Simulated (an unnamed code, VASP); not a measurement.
# MgCdO in VASP and in the unnamed code

```
CELL_PARAMETERS angstrom
3.17212 0.00000 0.00000
0.00000 3.17212 0.00000
0.00000 0.00000 6.70394
ATOMIC_POSITIONS crystal
Mg 0.00000 0.00000 0.50000
Cd 0.00000 0.00000 0.00000
O 0.50000 0.50000 0.00000
```

Change from the starting cell: species swapped into the TiOF type (P4/mmm, No. 123).

Alike in both runs: task single point; functional PBE; k mesh 6 × 6 × 4; occupations gaussian, width 0.1 eV; collinear spin.

```csv
,VASP,unnamed code
version,VASP 6.6.1,unnamed code
potentials or method,"VASP PAW PBE potentials, release 64 (Mg_sv, Cd_sv_GW, O), cutoff 600 eV","scalar-relativistic, plane waves, PAW"
valence electrons in the cell,36,36
```

|  | VASP | unnamed code | unnamed code less VASP |
| --- | --- | --- | --- |
| gap on the k mesh at the Fermi level (eV) | none | none | - |
| net moment per atom (μB) | 0.00 | 0.00 | 0.000 |

A gap of «none» marks a metal or a gap that the smearing closes. The unnamed code's warnings: seeded moment not kept.

Noted on VASP's run: the cutoff is short for stress, so the pressure is rough.

A second look at the settings:

A setting needs another look in the VASP run above. ENCUT = 600 eV leaves little margin over the default cutoff (ENMAX) of the Mg_sv potential. An incomplete basis shows most in the stress, where it acts as a false pressure (Pulay stress), and so also in a relaxed cell. The usual choice for stresses is about 1.3 times the largest ENMAX.

So the calculation was run again with this line in the INCAR, all else as before:

```
ENCUT = 650
```

|  | first run | second run |
| --- | --- | --- |
| pressure (GPa) | -0.33 | -0.25 |

Here the changes are small in absolute terms, which could only be known by checking.

Both runs used VASP 6.6.1, the later one in a build with local bug fixes that don't change this comparison.

Command lines:

- VASP: `mpirun -np 1 vasp_std > vasp.out`
- unnamed code: `dft run input.yaml --threads 1 --pin off --max-ram 2560MiB --backend cpu --events-out ev --progress --plain --runs-dir out`
